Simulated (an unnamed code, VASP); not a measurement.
# BaAlGeH in two plane-wave programs

Wanted: the spread between two codes on one cell, functional and k mesh. The cell is taken from a series of runs on this material, whose earlier steps may have relaxed, scaled, displaced or heated it; both programs get it as it stands.

Main program and level: unnamed code; plane waves, with VASP 6.6.1 beside it; dielectric response at PBEsol.

## (1) Set-up

It takes space group P3m1 (No. 156, trigonal). The conventional cell has a = 4.345 Å, b = 4.345 Å, c = 5.216 Å, α = 90.00°, β = 90.00°, γ = 120.00°. Nearest to Ba lie 3 H at 2.60 Å. Nearest to Al lie 1 H at 1.73 Å and 3 Ge at 2.55 Å. Nearest to Ge lie 3 Al at 2.55 Å. Nearest to H lie 1 Al at 1.73 Å and 3 Ba at 2.60 Å. Farther neighbours are not listed.

## (2) VASP: dielectric response, PBEsol

The response to a field tests empty states and converges slowly with the mesh.

Lines of VASP's logs that name or quote its potential files are left out.

INCAR

```
SYSTEM = BaAlGeH
PREC = Accurate
ENCUT = 410
EDIFF = 1E-08
NELM = 120
ISMEAR = 0
SIGMA = 0.01
LREAL = .FALSE.
ALGO = Normal
GGA = PS
NBANDS = 20
LORBIT = 11
LWAVE = .FALSE.
LCHARG = .FALSE.
ISIF = 2
LEPSILON = .TRUE.
LASPH = .TRUE.
GGA_COMPAT = .FALSE.
KPAR = 2
```

POSCAR

```
BaAlGeH
1.0
    4.3448400000      0.0000000000      0.0000000000
   -2.1724200000      3.7627418154      0.0000000000
    0.0000000000      0.0000000000      5.2160600000
Ba Al Ge H
1 1 1 1
Direct
    0.0000000000      0.0000000000      0.0000000000
    0.6666666667      0.3333333333      0.5395000000
    0.3333333333      0.6666666667      0.4551000000
    0.6666666667      0.3333333333      0.8703000000
```

KPOINTS

```
Automatic mesh
0
Gamma
6 6 4
0 0 0
```

PAW data sets: Ba_sv, Al, Ge_d and H (PBE family, release 64).

On the command line:

```sh
$ mpirun -np 2 vasp_std
```

Numbers of over 12 decimals in the logs are rounded to 6 here.

Log:

```text
[banner, memory and clock lines left out]
running    2 mpi-ranks, on    1 nodes
 distrk:  each k-point on    1 cores,    2 groups
 distr:  one band on    1 cores,    1 groups

 POSCAR found type information on POSCAR BaAlGeH
 POSCAR found :  4 types and       4 ions
|                                                                             |
|               ----> ADVICE to this user running VASP <----                  |
|                                                                             |
|     You enforced a specific xc type in the INCAR file but a different       |
|     [... a line on the potential file left out ...]
|     I HOPE YOU KNOW WHAT YOU ARE DOING!                                     |
|                                                                             |

 LDA part: xc-table for (Slater+PW92), standard interpolation
 POSCAR, INCAR and KPOINTS ok, starting setup
 FFT: planning ... GRIDC
 FFT: planning ... GRID_SOFT
 FFT: planning ... GRID
 WAVECAR not read
 entering main loop
       N       E                     dE             d eps       ncg     rms          rms(c)
DAV:   1     0.189819887904E+03    0.18982E+03   -0.11661E+04  1148   0.198E+03
DAV:   2     0.594676767056E+01   -0.18387E+03   -0.17616E+03  1036   0.508E+02
DAV:   3    -0.162812303945E+02   -0.22228E+02   -0.22060E+02  1124   0.117E+02
DAV:   4    -0.171467812149E+02   -0.86555E+00   -0.86440E+00  1332   0.240E+01
DAV:   5    -0.171718269594E+02   -0.25046E-01   -0.25041E-01  1320   0.387E+00    0.573E+00
DAV:   6    -0.167385663394E+02    0.43326E+00   -0.44022E-01  1168   0.331E+00    0.326E+00
DAV:   7    -0.166205641641E+02    0.11800E+00   -0.60420E-01  1124   0.407E+00    0.658E-01
DAV:   8    -0.166213534523E+02   -0.78929E-03   -0.67717E-02  1072   0.124E+00    0.195E-01
DAV:   9    -0.166209046287E+02    0.44882E-03   -0.45796E-03  1196   0.358E-01    0.716E-02
DAV:  10    -0.166209752802E+02   -0.70652E-04   -0.48769E-04  1184   0.130E-01    0.222E-02
DAV:  11    -0.166209817351E+02   -0.64548E-05   -0.20767E-05  1252   0.263E-02    0.577E-03
DAV:  12    -0.166209814938E+02    0.24128E-06   -0.32816E-06  1200   0.145E-02    0.253E-03
DAV:  13    -0.166209815020E+02   -0.82582E-08   -0.59953E-07  1124   0.475E-03    0.882E-04
DAV:  14    -0.166209814627E+02    0.39297E-07   -0.52192E-08   960   0.156E-03    0.360E-04
DAV:  15    -0.166209814351E+02    0.27655E-07   -0.99369E-09   816   0.553E-04    0.726E-05
DAV:  16    -0.166209814341E+02    0.10036E-08   -0.13042E-09   644   0.286E-04
   1 F= -.16620981E+02 E0= -.16620981E+02  d E =-.384380E-11
 Linear response reoptimize wavefunctions to high precision
DAV:   1    -0.166209814338E+02    0.25921E-09   -0.21674E-10   652   0.124E-04
DAV:   2    -0.166209814339E+02   -0.44110E-10   -0.50917E-11   616   0.650E-05
 Linear response G [H, r] |phi>, progress :
  Direction:   1
       N       E                     dE             d eps       ncg     rms
RMM:   1    -0.517549607927E+02   -0.51755E+02    0.28283E+03  1158   0.816E+02
RMM:   2    -0.794472400105E+02   -0.27692E+02   -0.39572E+01  2061   0.312E+01
RMM:   3    -0.801523696932E+02   -0.70513E+00   -0.66055E+00  2246   0.867E+00
RMM:   4    -0.802482548943E+02   -0.95885E-01   -0.10374E+00  2273   0.279E+00
RMM:   5    -0.802760492594E+02   -0.27794E-01   -0.29035E-01  2361   0.126E+00
RMM:   6    -0.802838025806E+02   -0.77533E-02   -0.77384E-02  2383   0.606E-01
RMM:   7    -0.802861987352E+02   -0.23962E-02   -0.31019E-02  2385   0.344E-01
RMM:   8    -0.802870798648E+02   -0.88113E-03   -0.93309E-03  2393   0.194E-01
RMM:   9    -0.802874771527E+02   -0.39729E-03   -0.81289E-05  2397   0.119E-01
RMM:  10    -0.802876699445E+02   -0.19279E-03   -0.59801E-03  2416   0.809E-02
RMM:  11    -0.802877505823E+02   -0.80638E-04   -0.26929E-04  2425   0.564E-02
RMM:  12    -0.802877972514E+02   -0.46669E-04   -0.11000E-04  2342   0.397E-02
RMM:  13    -0.802878170210E+02   -0.19770E-04    0.84892E-04  2299   0.288E-02
RMM:  14    -0.802878331031E+02   -0.16082E-04    0.28665E-04  2262   0.216E-02
RMM:  15    -0.802878386013E+02   -0.54981E-05    0.65535E-04  2242   0.164E-02
RMM:  16    -0.802878458327E+02   -0.72315E-05    0.34069E-04  2223   0.130E-02
RMM:  17    -0.802878476279E+02   -0.17952E-05    0.47048E-04  2216   0.104E-02
RMM:  18    -0.802878500803E+02   -0.24524E-05    0.13330E-04  2224   0.864E-03
RMM:  19    -0.802878511494E+02   -0.10691E-05    0.39420E-04  2237   0.736E-03
RMM:  20    -0.802878520298E+02   -0.88044E-06    0.25187E-04  2233   0.639E-03
RMM:  21    -0.802878526416E+02   -0.61173E-06    0.25558E-04  2244   0.562E-03
RMM:  22    -0.802878533894E+02   -0.74783E-06    0.19009E-04  2248   0.510E-03
RMM:  23    -0.802878532405E+02    0.14885E-06    0.23822E-04  2255   0.463E-03
RMM:  24    -0.802878538408E+02   -0.60025E-06    0.88549E-05  2268   0.431E-03
[...]
RMM:  37    -0.321892916851E+01    0.81177E-08   -0.25852E-06  1149   0.229E-04
RMM:  38    -0.321892915334E+01    0.15161E-07   -0.16321E-06  1142   0.218E-04
RMM:  39    -0.321892914581E+01    0.75373E-08   -0.21661E-06  1134   0.208E-04
RMM:  40    -0.321892913522E+01    0.10583E-07   -0.14740E-06  1122   0.199E-04
RMM:  41    -0.321892912531E+01    0.99168E-08   -0.18925E-06  1115   0.191E-04
RMM:  42    -0.321892911853E+01    0.67805E-08   -0.12815E-06  1101   0.185E-04
[...]
RMM:   8    -0.455251306137E+01    0.49367E-03   -0.42097E-04  7402   0.748E-02    0.402E-03
RMM:   9    -0.455248634012E+01    0.26721E-04   -0.41100E-04  7021   0.493E-02    0.273E-03
RMM:  10    -0.455268176492E+01   -0.19542E-03   -0.48258E-04  7315   0.380E-02    0.206E-03
RMM:  11    -0.455270264418E+01   -0.20879E-04   -0.36975E-04  7300   0.303E-02    0.735E-04
RMM:  12    -0.455276603279E+01   -0.63389E-04   -0.25359E-04  7538   0.248E-02    0.810E-04
RMM:  13    -0.455275266362E+01    0.13369E-04   -0.24129E-04  7168   0.206E-02    0.265E-04
RMM:  14    -0.455279225283E+01   -0.39589E-04   -0.31668E-04  7295   0.173E-02    0.154E-04
RMM:  15    -0.455279403265E+01   -0.17798E-05   -0.25096E-04  7218   0.141E-02    0.331E-04
RMM:  16    -0.455280333675E+01   -0.93041E-05   -0.22032E-04  7007   0.120E-02    0.297E-04
RMM:  17    -0.455280606733E+01   -0.27306E-05   -0.18901E-04  6253   0.100E-02    0.493E-04
RMM:  18    -0.455280874019E+01   -0.26729E-05   -0.14910E-04  6818   0.862E-03    0.885E-04
RMM:  19    -0.455280804447E+01    0.69572E-06   -0.15375E-04  6337   0.717E-03    0.105E-03
RMM:  20    -0.455280634087E+01    0.17036E-05   -0.67552E-05  6843   0.615E-03    0.132E-03
RMM:  21    -0.455280942177E+01   -0.30809E-05   -0.83928E-05  6322   0.524E-03    0.126E-03
RMM:  22    -0.455281067710E+01   -0.12553E-05   -0.56483E-05  5301   0.451E-03    0.134E-03
RMM:  23    -0.455280744812E+01    0.32290E-05   -0.54791E-05  6317   0.389E-03    0.151E-03
 change of polarisation eV/A/(eV/A) component  1 :     8.554    -0.001     0.000
 dielectric tensor                  component  1 :    19.152    -0.002     0.000
 Linear response to external field, progress :
  Direction:   2
       N       E                     dE             d eps       ncg     rms          rms(c)
RMM:   1    -0.519477740643E+00   -0.51948E+00    0.16386E+01  2201   0.265E+01
RMM:   2    -0.447360057343E+01   -0.39541E+01   -0.59875E-01  4359   0.224E+00    0.233E+00
RMM:   3    -0.436799358971E+01    0.10561E+00   -0.14882E-01  3928   0.204E+00    0.134E+00
RMM:   4    -0.450099886496E+01   -0.13301E+00   -0.14436E-01  4091   0.202E+00    0.278E-01
RMM:   5    -0.454762793809E+01   -0.46629E-01   -0.14573E-02  4395   0.655E-01    0.462E-02
RMM:   6    -0.454965565624E+01   -0.20277E-02   -0.12324E-03  4436   0.219E-01    0.326E-02
RMM:   7    -0.455299332108E+01   -0.33377E-02   -0.61590E-04  4498   0.117E-01    0.103E-02
RMM:   8    -0.455271557554E+01    0.27775E-03   -0.21770E-03  4583   0.719E-02    0.409E-03
RMM:   9    -0.455270898187E+01    0.65937E-05   -0.45994E-04  4354   0.438E-02    0.244E-03
RMM:  10    -0.455287885546E+01   -0.16987E-03   -0.24137E-04  4556   0.328E-02    0.157E-03
RMM:  11    -0.455288517358E+01   -0.63181E-05   -0.60433E-04  4550   0.260E-02    0.517E-04
RMM:  12    -0.455292599841E+01   -0.40825E-04   -0.85207E-04  4476   0.211E-02    0.499E-04
RMM:  13    -0.455292159170E+01    0.44067E-05   -0.62547E-04  4476   0.172E-02    0.214E-04
RMM:  14    -0.455294179686E+01   -0.20205E-04   -0.53160E-04  4575   0.144E-02    0.215E-04
RMM:  15    -0.455294126061E+01    0.53625E-06   -0.48322E-04  4502   0.116E-02    0.236E-04
RMM:  16    -0.455296823205E+01   -0.26971E-04   -0.29215E-04  4387   0.102E-02    0.831E-04
RMM:  17    -0.455294673893E+01    0.21493E-04   -0.40314E-04  4436   0.863E-03    0.526E-04
RMM:  18    -0.455295459919E+01   -0.78603E-05   -0.24663E-04  4192   0.705E-03    0.406E-04
RMM:  19    -0.455294896277E+01    0.56364E-05   -0.28827E-04  3949   0.596E-03    0.656E-04
RMM:  20    -0.455295271794E+01   -0.37552E-05   -0.15817E-04  3441   0.510E-03    0.705E-04
RMM:  21    -0.455295235087E+01    0.36707E-06   -0.25242E-04  3294   0.432E-03    0.781E-04
RMM:  22    -0.455295342516E+01   -0.10743E-05   -0.12100E-04  3277   0.372E-03    0.845E-04
RMM:  23    -0.455295452496E+01   -0.10998E-05   -0.11947E-04  3888   0.326E-03    0.769E-04
 change of polarisation eV/A/(eV/A) component  2 :    -1.790     8.554    -0.001
 dielectric tensor                  component  2 :    -3.798    19.152    -0.002
 Linear response to external field, progress :
  Direction:   3
       N       E                     dE             d eps       ncg     rms          rms(c)
RMM:   1    -0.446263162859E+00   -0.44626E+00    0.12408E+01  1115   0.261E+01
RMM:   2    -0.319614859015E+01   -0.27499E+01   -0.47364E-01  2149   0.222E+00    0.203E+00
RMM:   3    -0.302869018405E+01    0.16746E+00   -0.27584E-01  1981   0.258E+00    0.111E+00
RMM:   4    -0.310326314614E+01   -0.74573E-01   -0.19291E-01  1998   0.202E+00    0.393E-01
RMM:   5    -0.316857634071E+01   -0.65313E-01   -0.14308E-02  2087   0.965E-01    0.864E-02
RMM:   6    -0.318206260564E+01   -0.13486E-01   -0.53939E-03  2143   0.501E-01    0.416E-02
RMM:   7    -0.318495303093E+01   -0.28904E-02   -0.21294E-03  2260   0.261E-01    0.233E-02
RMM:   8    -0.318563606044E+01   -0.68303E-03   -0.13522E-03  2191   0.997E-02    0.116E-02
RMM:   9    -0.318605440435E+01   -0.41834E-03    0.36674E-04  2226   0.560E-02    0.527E-03
RMM:  10    -0.318621118745E+01   -0.15678E-03   -0.12289E-04  2199   0.373E-02    0.120E-03
RMM:  11    -0.318615803278E+01    0.53155E-04    0.18292E-05  2357   0.245E-02    0.112E-03
RMM:  12    -0.318620375182E+01   -0.45719E-04   -0.24835E-05  2288   0.181E-02    0.647E-04
RMM:  13    -0.318621839908E+01   -0.14647E-04    0.26961E-05  2275   0.141E-02    0.466E-04
RMM:  14    -0.318622293801E+01   -0.45389E-05    0.63361E-05  2205   0.117E-02    0.637E-04
[...]
RMM:  35    -0.318626408960E+01    0.33040E-06   -0.22388E-06  1352   0.613E-04    0.835E-05
RMM:  36    -0.318626489088E+01   -0.80129E-06    0.18097E-06  1243   0.553E-04    0.702E-05
RMM:  37    -0.318626446875E+01    0.42214E-06   -0.31307E-06  1646   0.522E-04    0.681E-05
RMM:  38    -0.318626486521E+01   -0.39646E-06    0.17535E-06  1164   0.446E-04    0.588E-05
RMM:  39    -0.318626604371E+01   -0.11785E-05   -0.31617E-06  1491   0.431E-04    0.465E-05
RMM:  40    -0.318626590886E+01    0.13485E-06    0.12749E-06  1160   0.381E-04    0.463E-05
RMM:  41    -0.318626615196E+01   -0.24310E-06   -0.28418E-06  1268   0.355E-04    0.447E-05
RMM:  42    -0.318626597452E+01    0.17744E-06    0.54762E-07  1132   0.321E-04    0.454E-05
 change of polarisation eV/A/(eV/A) component  3 :     1.283     0.836     5.938
 dielectric tensor                  component  3 :     2.722     1.775    13.600
 Born effective charges drift removed
```

From OUTCAR (step 2):

```text
ion  position               nearest neighbor table
   1  0.000  0.000  0.000-   4 2.60   4 2.60   4 2.60   3 3.45   3 3.45   3 3.45   2 3.47   2 3.47
                             2 3.47   2 3.77   2 3.77   2 3.77   3 3.79   3 3.79   3 3.79
   2  0.667  0.333  0.539-   4 1.73   3 2.55   3 2.55   3 2.55   1 3.47   1 3.47   1 3.47   1 3.77
                             1 3.77   1 3.77
   3  0.333  0.667  0.455-   2 2.55   2 2.55   2 2.55   1 3.45   1 3.45   1 3.45   1 3.79   1 3.79
                             1 3.79
   4  0.667  0.333  0.870-   2 1.73   1 2.60   1 2.60   1 2.60

  LATTYP: Found a hexagonal cell.
 ALAT       =     4.3448400000
 C/A-ratio  =     1.2005183160

 Subroutine GETGRP returns: Found  6 space group operations
 (whereof  6 operations were pure point group operations)

The static configuration has the point symmetry C_3v.

 Found     24 irreducible k-points:

   k-points           NKPTS =     24   k-points in BZ     NKDIM =     24   number of bands    NBANDS=     20

   dimension x,y,z NGX =    30 NGY =   30 NGZ =   36
   dimension x,y,z NGXF=    60 NGYF=   60 NGZF=   72

   ENCUT  =  410.0 eV  30.13 Ry    5.49 a.u.   7.17  7.17  8.61*2*pi/ulx,y,z

   NELECT =      28.0000    total number of electrons

 k-points in reciprocal lattice and weights: Automatic mesh
   0.00000000  0.00000000  0.00000000       0.007
   0.16666667  0.00000000  0.00000000       0.042
   0.33333333  0.00000000  0.00000000       0.042
   0.50000000  0.00000000  0.00000000       0.021
   0.16666667  0.16666667  0.00000000       0.042
   0.33333333  0.16666667  0.00000000       0.083
   0.33333333  0.33333333  0.00000000       0.014
   0.00000000  0.00000000  0.25000000       0.014
   0.16666667  0.00000000  0.25000000       0.042
[...]
0.33333333  0.16666667  0.50000000       0.083
   0.33333333  0.33333333  0.50000000       0.014

 average (electrostatic) potential at core
       1 -35.6932       2 -76.2612       3 -74.0982       4 -32.0922

  Total       -0.4592871     -0.4592871     -0.6193170     -0.0000000     -0.0000000      0.0000000
  in kB       -8.6292689     -8.6292689    -11.6359764     -0.0000000     -0.0000000      0.0000000
  external PRESSURE =      -9.6315047 kB  Pullay stress =       0.0000000 kB

  energy-cutoff  :      410.00
  volume of cell :       85.27
      direct lattice vectors                 reciprocal lattice vectors
     4.344840000  0.000000000  0.000000000     0.230158073  0.132881825  0.000000000
    -2.172420000  3.762741815  0.000000000     0.000000000  0.265763650  0.000000000
     0.000000000  0.000000000  5.216060000     0.000000000  0.000000000  0.191715586

 POSITION                                       TOTAL-FORCE (eV/Angst)
 -----------------------------------------------------------------------------------
      0.00000      0.00000      0.00000        -0.000000      0.000000      0.009828
      2.17242      1.25425      2.81406         0.000000      0.000000     -0.116176
     -0.00000      2.50849      2.37383         0.000000     -0.000000     -0.021605
      2.17242      1.25425      4.53954        -0.000000      0.000000      0.127954
 -----------------------------------------------------------------------------------
    total drift:                                0.000000      0.000000     -0.002058

 MACROSCOPIC STATIC DIELECTRIC TENSOR (including local field effects in DFT)
 ------------------------------------------------------
          19.152142     0.000000     0.000000
           0.000000    19.152142     0.000000
           0.000000     0.000000    13.599748
 ------------------------------------------------------

 PIEZOELECTRIC TENSOR (including local field effects)  for field in x, y, z        (C/m^2)
          XX          YY          ZZ          XY          YZ          ZX
  --------------------------------------------------------------------------------
  x     0.00000     0.00000    -0.00000    -0.26190     0.00000    -0.06478
  y    -0.26190     0.26190    -0.00000     0.00000    -0.06478     0.00000
  z     0.28404     0.28404    -0.26101     0.00000     0.00000     0.00000

 BORN EFFECTIVE CHARGES (including local field effects) (in |e|, cummulative output)
 ---------------------------------------------------------------------------------
 ion    1
    1     1.93542     0.00000     0.00000
    2     0.00000     1.93542     0.00000
    3     0.00000    -0.00000     2.40843
 ion    2
    1     2.40945     0.00000     0.00000
    2     0.00000     2.40945    -0.00000
    3     0.00000     0.00000     1.21250
 ion    3
    1    -3.06043     0.00000     0.00000
    2     0.00000    -3.06043     0.00000
    3     0.00000    -0.00000    -1.97798
 ion    4
    1    -1.28444     0.00000     0.00000
    2    -0.00000    -1.28444     0.00000
    3     0.00000     0.00000    -1.64295
```

Harder data sets than Ba_sv exist (the GW ones), and pressures, volumes and forces can shift noticeably with them.

## A fault in the set-up: too coarse a k mesh for the dielectric tensor

The dielectric tensor of VASP's dielectric run in step 2 comes from a 6×6×4 mesh. It converges far more slowly with the k mesh than the energy does, because the transitions with the least energy weigh most and often lie in a small part of the zone. VASP doesn't warn of that, so only denser meshes can show it.

The rerun has a denser mesh.

KPOINTS:

```
Automatic mesh
0
Gamma
18 18 12
0 0 0
```

VASP rounds the bands to 24 for these ranks. Before and after:

| run | k mesh | ε∞ xx | ε∞ zz | Born charge xx of the first Ge (e) | Born charge xx of the first H (e) |
| --- | --- | --- | --- | --- | --- |
| first run | 6×6×4 | 19.152 | 13.600 | -3.060 | -1.284 |
| the same again | 6×6×4 | 19.152 | 13.600 | -3.059 | -1.285 |
| test | 9×9×6 | 17.058 | 13.185 | -2.888 | -1.393 |
| test | 12×12×8 | 16.658 | 13.136 | -2.867 | -1.415 |
| rerun | 18×18×12 | 16.555 | 13.133 | -2.864 | -1.420 |

The last two rows agree within 0.103 in ε∞ and 0.006 e, so these results are converged in this setting to about that. The first run was on 2 MPI ranks of Intel Xeon Platinum 8259CL at 2.50GHz (Skylake/Cascade Lake), shared host. The new runs used another build of VASP 6.6.1, on 16 MPI ranks of AMD EPYC (Zen 3) in a virtual machine, shared host.

ε∞ xx goes from 19.152 to 16.555 (-13.6 %), ε∞ zz goes from 13.600 to 13.133 (-3.4 %) and the Born charge xx of the first Ge goes from -3.060 to -2.864 e (-6.4 %). These values supersede the first ones. Other numbers and conclusions above still rest on the first settings, and may be off too.

(Part 1 of 2 ends here.)

[Lines on the potential files, build, host, timing and source positions are cut from VASP's logs without a mark.]

[Logs are printed without paths, hosts, clocks, repeated set-up lines and the standing remarks that a program may print on its own settings, such as how far it seeks lower states.]

[Hosts, paths, dates, database ids (printed as entryN), source tags and the programs' standing remarks are cut or masked in the printed files.]
